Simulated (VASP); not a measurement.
The system is Si5Ge.

```
Si Ge
1.0
     2.82779    0.00000    0.00000
    -1.41390    2.44894    0.00000
     0.00000    0.00000   13.75643
Si Ge
5 1
Direct
  0.66667 0.33333 0.83333
  0.66667 0.33333 0.16667
  0.33333 0.66667 0.66667
  0.33333 0.66667 0.00000
  0.33333 0.66667 0.33333
  0.66667 0.33333 0.50000
```

| Property | Result |
| --- | --- |
| Program | VASP 6.6.1 |
| Task | relaxation of cell and atoms |
| Functional | PBE |
| Potentials or basis | VASP PAW PBE potentials, release 64 (Si, Ge_d) |
| Cutoff | 600 eV |
| k mesh | 6 × 6 × 2 |
| Occupations | gaussian, width 0.1 eV |
| Spin | no spin polarisation |

At the start: pressure -1.4 GPa; volume 15.88 Å³/atom.

**Question.** How do energy, volume and symmetry change on relaxing?

**Answer.** Over 27 steps the energy falls by 73.1 meV/atom and the volume is 15.77 Å³/atom (-0.7 %); space group P-6m2 (No. 187, to 0.05 Å).

Step by step:
| step | energy change (eV) | largest force (eV/Å) | pressure (GPa) | volume (Å³) |
| --- | --- | --- | --- | --- |
| 1 | 0.0000 | 0.6104 | -1.41 | 95.26 |
| 2 | -0.1820 | 0.5315 | 0.44 | 93.25 |
| 3 | -0.1888 | 0.5715 | 0.80 | 93.02 |
| 4 | -0.2161 | 0.5519 | 0.94 | 92.54 |
| 5 | -0.2706 | 0.4907 | 1.98 | 91.56 |
| 6 | -0.2720 | 0.4728 | 2.46 | 91.17 |
| 7 | -0.2729 | 0.4737 | 2.31 | 91.28 |
| 8 | -0.3183 | 0.3664 | -0.45 | 94.20 |
| 9 | -0.3202 | 0.3413 | -1.22 | 95.06 |
| 10 | -0.3583 | 0.2901 | -0.96 | 94.79 |
| 11 | -0.4134 | 0.3093 | 0.20 | 93.99 |
| 12 | -0.4138 | 0.3019 | 0.45 | 93.90 |
| 13 | -0.4263 | 0.0539 | -0.37 | 94.93 |
| 14 | -0.4264 | 0.0636 | -0.31 | 94.83 |
| 15 | -0.4281 | 0.0439 | 0.37 | 94.00 |
| 16 | -0.4281 | 0.0420 | 0.37 | 94.02 |
| 17 | -0.4295 | 0.0722 | 0.47 | 93.90 |
| 18 | -0.4328 | 0.1520 | 0.83 | 93.56 |
| 19 | -0.4327 | 0.1314 | 0.72 | 93.66 |
| 20 | -0.4329 | 0.1424 | 0.83 | 93.61 |
| 21 | -0.4340 | 0.1482 | 0.70 | 93.75 |
| 22 | -0.4340 | 0.1490 | 0.64 | 93.77 |
| 23 | -0.4353 | 0.1316 | 0.52 | 93.96 |
| 24 | -0.4372 | 0.0823 | -0.06 | 94.52 |
| 25 | -0.4373 | 0.0715 | -0.19 | 94.64 |
| 26 | -0.4378 | 0.0557 | -0.15 | 94.63 |
| 27 | -0.4384 | 0.0212 | -0.06 | 94.60 |

Final structure:
```
Si Ge
1.0
     2.95749    0.00000    0.00000
    -1.47875    2.56126    0.00000
     0.00000    0.00000   12.48906
Si Ge
5 1
Direct
  0.66667 0.33333 0.84473
  0.66667 0.33333 0.15527
  0.33333 0.66667 0.68953
  0.33333 0.66667 0.00000
  0.33333 0.66667 0.31047
  0.66667 0.33333 0.50000
```

Caveat: the k points lie up to 0.41 Å⁻¹ apart in the final cell.

The PBE cell relaxation behind this (6 atoms in its input) needed 5 min on one MPI rank of Intel Xeon 6975P-C (Granite Rapids). The command was `mpirun -np 1 vasp_std > vasp.out`. The host was shared with other jobs.

Refining the calculation:

The output of the VASP run above holds a warning:

```
Your highest band is occupied at some k-points! Unless you are
performing a calculation for an insulator or semiconductor, without
unoccupied bands, you have included TOO FEW BANDS!! Please increase
the parameter NBANDS in file INCAR to ensure that the highest band
is unoccupied at all k-points. It is always recommended to include
a few unoccupied bands to accelerate the convergence of
molecular-dynamics runs (even for insulators or semiconductors),
since the presence of unoccupied bands improves wavefunction
prediction and helps to suppress 'band-crossings'.
```

With 21 bands the highest one wasn't always empty. A run without an empty band can't tell whether further states should be occupied, and if they should, its results are off.

The run was repeated with this line in the INCAR, and nothing else changed:

```
NBANDS = 30
```

The warning no longer appears.

|  | first run | second run |
| --- | --- | --- |
| relaxed volume per atom (Å³) | 15.77 | 15.70 |
| relaxed length of the first cell vector (Å) | 2.957 | 2.922 |
| relaxed length of the third cell vector (Å) | 12.489 | 12.739 |

The relaxed cell differs a little between the runs, which may also reflect where each relaxation stopped.

Both runs used VASP 6.6.1, the later one in a build with local bug fixes that don't change this comparison. The second took 13 min on one core of an Intel Xeon 6975P-C, on a shared host.
